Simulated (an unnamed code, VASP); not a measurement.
# SnSeS in two plane-wave programs, part 3 of 3

Aim: how closely do two programs agree when they are given the same cell, functional and k mesh? The cell is taken from a series of runs on this material, whose earlier steps may have relaxed, scaled, displaced or heated it; both programs get it as it stands.

VASP 6.6.1 and the unnamed code.

So far: The structure; the unnamed code: zone-centre phonons, PBEsol, pair 1; VASP: zone-centre phonons, PBEsol, pair 1; Side by side.

## 5. VASP: zone-centre phonons, PBEsol, pair 2

Level of this step: PBEsol; plane waves and PAW (Sn_d, S, Se) (VASP).

Second derivatives magnify differences that forces hide, and they need a tight electronic threshold.

INCAR

```
SYSTEM = SnSeS
PREC = Accurate
ENCUT = 500
EDIFF = 1E-08
NELM = 120
ISMEAR = 0
SIGMA = 0.01
LREAL = .FALSE.
ALGO = Normal
GGA = PS
NBANDS = 19
LORBIT = 11
LWAVE = .FALSE.
LCHARG = .FALSE.
ISIF = 2
LDIPOL = .TRUE.
IDIPOL = 3
DIPOL = 0.5 0.5 0.332
LVHAR = .TRUE.
IBRION = 8
LASPH = .TRUE.
GGA_COMPAT = .FALSE.
EFERMI = MIDGAP
NELMDL = -8
KPAR = 2
```

POSCAR

```
SnSeS
1.0
    3.8362681833      0.0000000000      0.0000000000
   -1.9181340917      3.3223057024      0.0000000000
    0.0000000000      0.0000000000     30.0000000000
Sn S Se
1 1 1
Direct
    0.0000000000      0.0000000000      0.3339182850
    0.3333333333      0.6666666667      0.3810551954
    0.6666666667      0.3333333333      0.2816931865
```

KPOINTS

```
Automatic mesh
0
Gamma
9 9 1
0 0 0
```

PAW data sets: Sn_d, S and Se (PBE family, release 64).

Started as:

```sh
$ mpirun -np 2 vasp_std
```

Numbers of over 12 decimals in the logs are rounded to 6 here.

The program printed:

```text
[banner, memory and clock lines left out]
running    2 mpi-ranks, on    1 nodes
[...]
[... a notice as in an earlier step ...]

 LDA part: xc-table for (Slater+PW92), standard interpolation
 POSCAR, INCAR and KPOINTS ok, starting setup
[...]
entering main loop
       N       E                     dE             d eps       ncg     rms          rms(c)
DAV:   1     0.179743993322E+03    0.17974E+03   -0.10333E+04   544   0.991E+02
DAV:   2     0.919556608918E+01   -0.17055E+03   -0.16687E+03   596   0.218E+02
DAV:   3    -0.132398628419E+02   -0.22435E+02   -0.22372E+02   583   0.894E+01
DAV:   4    -0.138804710745E+02   -0.64061E+00   -0.63943E+00   610   0.187E+01
[...]
DAV:  28    -0.134902879301E+02   -0.50879E-07    0.32355E-10   498   0.588E-05    0.392E-05
DAV:  29    -0.134902879664E+02   -0.36274E-07    0.41699E-10   458   0.496E-05    0.199E-05
DAV:  30    -0.134902879735E+02   -0.71109E-08    0.55492E-10   455   0.255E-05
   1 F= -.13490288E+02 E0= -.13490288E+02  d E =0.000000E+00
[...]
RMM:  11    -0.791056114285E-01   -0.26570E-07   -0.41655E-08  3351   0.226E-05    0.448E-06
RMM:  12    -0.791056309015E-01   -0.19473E-07   -0.98100E-09  3239   0.102E-05    0.128E-06
RMM:  13    -0.791056321746E-01   -0.12731E-08    0.10945E-09  3083   0.353E-06    0.534E-07
 first order change of Fermi-energy  -0.14882E-03
 force on displaced ion       3 direction 1 :  -3.287  -0.000  -0.000
 Linear response progress:
  Degree of freedom:   6/  6
       N       E                     dE             d eps       ncg     rms          rms(c)
RMM:   1    -0.127905724547E+00   -0.12791E+00   -0.16850E-02  1051   0.174E+00
RMM:   2    -0.108442532554E+00    0.19463E-01   -0.97430E-03   915   0.514E-01    0.151E-01
RMM:   3    -0.106931117565E+00    0.15114E-02   -0.25087E-03   829   0.210E-01    0.798E-02
RMM:   4    -0.106740753609E+00    0.19036E-03   -0.24618E-04   877   0.832E-02    0.378E-02
[...]
RMM:  24    -0.107129368812E+00   -0.17512E-07    0.19536E-09   697   0.216E-06    0.225E-07
RMM:  25    -0.107129379834E+00   -0.11021E-07    0.25965E-09   641   0.186E-06    0.130E-07
RMM:  26    -0.107129383004E+00   -0.31699E-08    0.79916E-10   500   0.158E-06    0.339E-08
 first order change of Fermi-energy  -0.11253E+01
 force on displaced ion       3 direction 3 :   0.000  -0.000  -9.950
 Linear response finished
```

OUTCAR, selected parts (step 5):

```text
  Total       -1.7542371     -1.7542371      0.0171615      0.0000000      0.0000000      0.0000000
  in kB       -7.3507063     -7.3507063      0.0719111      0.0000000      0.0000000      0.0000000
  external PRESSURE =      -4.8765005 kB  Pullay stress =       0.0000000 kB

 POSITION                                       TOTAL-FORCE (eV/Angst)
 -----------------------------------------------------------------------------------
      0.00000      0.00000     10.01755        -0.000000      0.000000      0.009399
     -0.00000      2.21487     11.43166         0.000000     -0.000000      0.007461
      1.91813      1.10744      8.45080        -0.000000      0.000000     -0.016859
 -----------------------------------------------------------------------------------
    total drift:                               -0.000000     -0.000000      0.000403

[... 2 further parts left out ...]
```

## 6. The unnamed code: zone-centre phonons, PBEsol, pair 2

The same cell, functional and mesh now go to the unnamed code, which takes its cutoff from its data sets.

The cell is taken from a series of runs on this material, whose earlier steps may have relaxed, scaled, displaced or heated it; both programs get it as it stands.

input.yaml

```yaml
crystal:
  lattice:
    - [3.8362681833, 0.0, 0.0]
    - [-1.9181340917, 3.3223057024, 0.0]
    - [0.0, 0.0, 30.0]
  atoms:
    - { symbol: Sn, position: [0.0, 0.0, 0.333918285] }
    - { symbol: S, position: [0.3333333333, 0.6666666667, 0.3810551954] }
    - { symbol: Se, position: [0.6666666667, 0.3333333333, 0.2816931865] }
  periodic: [true, true, false]
kpoints:
  mp_grid: { grid: [9, 9, 1] }
hamiltonian:
  xc: pbesol
  pseudopotentials: { kind: paw, paw: { folder: soft_1 }, xc_functional: pbe }
scf:
  occupations: { method: fixed }
output:
  eigenvalues: true
phonons:
  method: dfpt
```

Started as:

```sh
$ dft run input.yaml --threads 8 --pin off --max-ram 16384MiB --backend cpu --events-out ev --progress --plain --runs-dir out
```

The program printed:

```text
[...]
Crystal: 3 atoms, lattice volume = 382.358 Å³
Basis set: ecut = 420 eV, 7493 PW (Γ), exchange–correlation on 54×54×432 points (8 copies of the dense FFT grid, shifted against one another)
Bands: 22, of which v1, the nominal top of the filled ones, is band 18 counted from 1 (17 counted from 0)
Symmetry: 6 space group operations
k-points: 25 of 81 (irreducible under 2 space group operations, time reversal used)
[...]
k-point 2: bands = [... 14 lower, -8.1303, -8.0087, -7.0386, -6.5399, -4.3373, -2.3217, -0.8919, -0.8536]
  k-point 24: bands = [... 14 lower, -9.5125, -8.4426, -7.4654, -6.7243, -4.2181, -1.2837, -0.5516, -0.3297]
[...]
ASR residual: 2.699e-4 → 0.000e0 eV/Å²; symmetrization residual: 2.046e-5 eV/Å²
  ASR residual per site (eV/Å²): 2.70e-4 8.03e-6 1.56e-4
  Γ frequencies (cm⁻¹): 0.00 0.00 0.00 130.75 130.75 176.74 176.74 209.00 304.70
[...]
[key lines of the parts left out:]
SCF converged after 12 iterations
Free energy (F): -12259.969413 eV
Fermi energy:    -6.477783 eV
```

Wall time 26 s (8 threads of Arm Neoverse V2, shared host); peak memory 1.4 GiB.

## 7. Differences

What differs besides the data sets and the points named for the pairs above, as far as they apply: the data sets hold 36 valence electrons in the unnamed code (on its PAW soft_1 files) and 26 in VASP. Total energies have different zeros and are not compared.

Both answers:

| quantity | unnamed code | VASP | difference |
| --- | --- | --- | --- |
| frequency 1 of the sorted lists (cm⁻¹) | 0.0 | -46.6 | +46.6 |

That frequency is where the two lists differ most. Here are all the zone-centre modes by rising frequency (cm⁻¹; imaginary ones negative). Three are rigid translations and should lie at zero:

| program | modes |
| --- | --- |
| unnamed code | 0.0, 0.0, 0.0, 130.8, 130.8, 176.7, 176.7, 209.0, 304.7 |
| VASP | -46.6, -0.2, -0.2, 131.3, 131.3, 175.7, 175.7, 205.0, 315.0 |

Not compared: the zone-centre modes one by one (VASP has an acoustic mode far from zero). Where the cell holds vacuum, a pressure given here is an average over it and none of the material.

## 8. VASP: zone-centre phonons, PBEsol, pair 3

Second derivatives magnify differences that forces hide, and they need a tight electronic threshold.

INCAR is that of step 5.

POSCAR

```
SnSeS
1.0
    3.8735135054      0.0000000000      0.0000000000
   -1.9367567527      3.3545610976      0.0000000000
    0.0000000000      0.0000000000     30.0000000000
Sn S Se
1 1 1
Direct
    0.0000000000      0.0000000000      0.3339163131
    0.3333333333      0.6666666667      0.3805979398
    0.6666666667      0.3333333333      0.2821524140
```

KPOINTS is that of step 5.

Started as:

```sh
$ mpirun -np 2 vasp_std
```

The program printed:

```text
[... set-up lines as in an earlier step ...]
 entering main loop
       N       E                     dE             d eps       ncg     rms          rms(c)
DAV:   1     0.179494886753E+03    0.17949E+03   -0.10250E+04   552   0.992E+02
DAV:   2     0.946608120140E+01   -0.17003E+03   -0.16651E+03   607   0.215E+02
DAV:   3    -0.131557444572E+02   -0.22622E+02   -0.22559E+02   577   0.915E+01
DAV:   4    -0.138501669675E+02   -0.69442E+00   -0.69315E+00   642   0.190E+01
[...]
DAV:  28    -0.134513798177E+02   -0.29821E-07    0.51288E-10   482   0.453E-05    0.279E-05
DAV:  29    -0.134513798543E+02   -0.36579E-07    0.40267E-10   468   0.413E-05    0.217E-05
DAV:  30    -0.134513798636E+02   -0.92932E-08    0.57433E-10   455   0.421E-05
   1 F= -.13451380E+02 E0= -.13451380E+02  d E =0.000000E+00
 Linear response reoptimize wavefunctions to high precision
DAV:   1    -0.134513798661E+02   -0.25184E-08    0.62167E-10   463   0.219E-05
DAV:   2    -0.134513798662E+02   -0.14552E-09    0.60675E-10   348   0.795E-06
[...]
RMM:  11    -0.793198425103E-01   -0.31351E-07   -0.62616E-08  3410   0.226E-05    0.462E-06
RMM:  12    -0.793198609575E-01   -0.18447E-07   -0.10552E-08  3188   0.100E-05    0.131E-06
RMM:  13    -0.793198626852E-01   -0.17277E-08    0.22010E-09  3099   0.363E-06    0.455E-07
 first order change of Fermi-energy  -0.14969E-03
 force on displaced ion       3 direction 1 :  -3.229  -0.000  -0.000
 Linear response progress:
  Degree of freedom:   6/  6
       N       E                     dE             d eps       ncg     rms          rms(c)
RMM:   1    -0.126120232951E+00   -0.12612E+00   -0.14477E-02  1052   0.171E+00
RMM:   2    -0.107809587808E+00    0.18311E-01   -0.95302E-03   915   0.500E-01    0.150E-01
RMM:   3    -0.106325461407E+00    0.14841E-02   -0.24444E-03   830   0.208E-01    0.796E-02
RMM:   4    -0.106135701113E+00    0.18976E-03   -0.26287E-04   879   0.831E-02    0.373E-02
[...]
RMM:  23    -0.106514382801E+00   -0.44703E-07    0.36307E-09   829   0.268E-06    0.381E-07
RMM:  24    -0.106514402832E+00   -0.20031E-07   -0.21600E-09   702   0.214E-06    0.118E-07
RMM:  25    -0.106514405124E+00   -0.22920E-08   -0.99888E-11   503   0.134E-06    0.501E-08
 first order change of Fermi-energy  -0.10487E+01
 force on displaced ion       3 direction 3 :  -0.000   0.000  -9.568
 Linear response finished
```

From OUTCAR (step 8):

```text
  Total       -2.2715749     -2.2715749      0.0155821     -0.0000000      0.0000000      0.0000000
  in kB       -9.3363175     -9.3363175      0.0640433     -0.0000000      0.0000000      0.0000000
  external PRESSURE =      -6.2028639 kB  Pullay stress =       0.0000000 kB

 POSITION                                       TOTAL-FORCE (eV/Angst)
 -----------------------------------------------------------------------------------
      0.00000      0.00000     10.01749        -0.000000      0.000000      0.008196
     -0.00000      2.23637     11.41794        -0.000000     -0.000000      0.007764
      1.93676      1.11819      8.46457         0.000000      0.000000     -0.015960
 -----------------------------------------------------------------------------------
    total drift:                                0.000000     -0.000000      0.000658

[... 1 part as in an earlier step ...]

[... 1 further part left out ...]
```

## 9. The unnamed code: zone-centre phonons, PBEsol, pair 3

The same cell, functional and mesh now go to the unnamed code, which takes its cutoff from its data sets.

The cell is taken from a series of runs on this material, whose earlier steps may have relaxed, scaled, displaced or heated it; both programs get it as it stands.

input.yaml, the sections that differ from step 6:

```yaml
crystal:
  lattice:
    - [3.8735135054, 0.0, 0.0]
    - [-1.9367567527, 3.3545610976, 0.0]
    - [0.0, 0.0, 30.0]
  atoms:
    - { symbol: Sn, position: [0.0, 0.0, 0.3339163131] }
    - { symbol: S, position: [0.3333333333, 0.6666666667, 0.3805979398] }
    - { symbol: Se, position: [0.6666666667, 0.3333333333, 0.282152414] }
  periodic: [true, true, false]
# kpoints, hamiltonian, scf, output, phonons: as in step 6
```

Started as:

```sh
$ dft run input.yaml --threads 8 --pin off --max-ram 16384MiB --backend cpu --events-out ev --progress --plain --runs-dir out
```

The program printed:

```text
[...]
Crystal: 3 atoms, lattice volume = 389.818 Å³
Basis set: ecut = 420 eV, 7685 PW (Γ), exchange–correlation on 54×54×432 points (8 copies of the dense FFT grid, shifted against one another)
Bands: 22, of which v1, the nominal top of the filled ones, is band 18 counted from 1 (17 counted from 0)
Symmetry: 6 space group operations
k-points: 25 of 81 (irreducible under 2 space group operations, time reversal used)
[...]
k-point 2: bands = [... 14 lower, -8.1931, -8.0046, -6.9918, -6.6024, -4.4433, -2.4366, -0.9805, -0.9597]
  k-point 24: bands = [... 14 lower, -9.4889, -8.4339, -7.4361, -6.7089, -4.2960, -1.3333, -0.5903, -0.4056]
[...]
ASR residual: 2.657e-4 → 0.000e0 eV/Å²; symmetrization residual: 1.108e-5 eV/Å²
  ASR residual per site (eV/Å²): 2.66e-4 1.93e-5 3.23e-5
  Γ frequencies (cm⁻¹): 0.00 0.00 0.00 129.81 129.81 173.32 173.32 204.43 297.77
[...]
[key lines of the parts left out:]
SCF converged after 12 iterations
Free energy (F): -12259.930253 eV
Fermi energy:    -6.561389 eV
```

It took 25 s on 8 threads of Arm Neoverse V2, shared host; peak memory 1.5 GiB.

## 10. Differences

What differs besides the data sets and the points named for the pairs above, as far as they apply: the data sets hold 36 valence electrons in the unnamed code (on its PAW soft_1 files) and 26 in VASP. Total energies have different zeros and are not compared.

Compared:

| quantity | unnamed code | VASP | difference |
| --- | --- | --- | --- |
| frequency 1 of the sorted lists (cm⁻¹) | 0.0 | -46.8 | +46.8 |

That frequency is where the two lists differ most. Here are all the zone-centre modes by rising frequency (cm⁻¹; imaginary ones negative). Three are rigid translations and should lie at zero:

| program | modes |
| --- | --- |
| unnamed code | 0.0, 0.0, 0.0, 129.8, 129.8, 173.3, 173.3, 204.4, 297.8 |
| VASP | -46.8, -0.6, -0.6, 130.4, 130.4, 172.5, 172.5, 200.4, 308.0 |

Not compared: the zone-centre modes one by one (VASP has an acoustic mode far from zero). Where the cell holds vacuum, a pressure given here is an average over it and none of the material.

## 11. Outcome

| Quantity | Value |
| --- | --- |
| difference in frequency 1 of the sorted lists (zone-centre phonons, PBEsol, pair 1) | 47 cm⁻¹ |
| difference in frequency 1 of the sorted lists (zone-centre phonons, PBEsol, pair 2) | 47 cm⁻¹ |
| difference in frequency 1 of the sorted lists (zone-centre phonons, PBEsol, pair 3) | 47 cm⁻¹ |

In words: The difference in frequency 1 of the sorted lists is 47 cm⁻¹ (zone-centre phonons, PBEsol, pair 1). The data sets hold unlike numbers of valence electrons (36 in the unnamed code and 26 in VASP), so part of the differences may come from the potentials. What causes the difference of the zone-centre phonons, PBEsol, pair 1 pair stays open here. What causes the difference of the zone-centre phonons, PBEsol, pair 2 pair stays open here. What causes the difference of the zone-centre phonons, PBEsol, pair 3 pair stays open here. How closely two codes agree says nothing of how well the functional describes the real material.

## Going back: the dipole correction in a response run

Step 3, named below, is in an earlier part.

The input of VASP's phonon run in step 3 combines linear response (IBRION = 8) with the dipole correction (LDIPOL). VASP doesn't warn of that, but in this version the combination can spoil the modes that move atoms along the normal. The modes show it: a free slab can be moved in any direction at no cost, so three of them must be zero, yet only two lie within 10 cm⁻¹ of zero.

The rerun leaves the dipole correction out. Changes to INCAR:

```diff
-LDIPOL = .TRUE.
-IDIPOL = 3
-DIPOL = 0.5 0.5 0.332
-LVHAR = .TRUE.
-KPAR = 2
+KPAR = 8
```

KPAR shares the k points among the ranks. The runs of the test:

| run | LDIPOL |
| --- | --- |
| first run | on |
| rerun | off |
| finite displacements | on |

The modes in cm⁻¹, with imaginary ones negative and each column sorted, so that a row need not be the same vibration throughout:

| no. | first run | rerun | finite displacements |
| --- | --- | --- | --- |
| 1 | -46.9 | -0.1 | -0.1 |
| 2 | -0.1 | -0.1 | -0.1 |
| 3 | -0.1 | -0.1 | -0.1 |
| 4 | 127.8 | 127.8 | 127.8 |
| 5 | 133.7 | 133.7 | 133.7 |
| 6 | 162.6 | 162.3 | 162.4 |
| 7 | 190.7 | 190.6 | 190.7 |
| 8 | 207.2 | 211.7 | 211.7 |
| 9 | 319.5 | 309.9 | 310.3 |

Finite displacements (IBRION = 6) are an independent check, and do work with the dipole correction. Row by row, the rerun and that check differ by at most 0.5 cm⁻¹. Differences are taken before rounding. The first run was on 2 MPI ranks of AMD EPYC 7R43 (Zen 3), shared host. The new runs used another build of VASP 6.6.1, on 8 MPI ranks of AMD EPYC (Zen 3) in a virtual machine, shared host.

Other runs of this study shared this setting, and were rerun too (modes are numbered from the lowest):

| run | quantity | first | rerun |
| --- | --- | --- | --- |
| PBEsol phonon run, first cell vector 3.836 Å (step 5) | mode 1 (cm⁻¹) | -46.6 | -0.2 |
|  | mode 9 (cm⁻¹) | 315.0 | 305.2 |
| PBEsol phonon run, first cell vector 3.874 Å (step 8) | mode 1 (cm⁻¹) | -46.8 | -0.6 |
|  | mode 9 (cm⁻¹) | 308.0 | 298.2 |

Row by row, the first run and the rerun differ most at no. 1 (-46.9 against -0.1 cm⁻¹) and no. 9 (319.5 against 309.9 cm⁻¹). These values supersede the first ones. Other numbers and conclusions above still rest on the first settings, and may be off too.

[Lines on the potential files, build, host, timing and source positions are cut from VASP's logs without a mark.]

[Logs are printed without paths, hosts, clocks, repeated set-up lines and the standing remarks that a program may print on its own settings, such as how far it seeks lower states.]

[Hosts, paths, dates, database ids (printed as entryN), source tags and the programs' standing remarks are cut or masked in the printed files.]

[VASP runs that did not converge can be left out without a line of their own.]
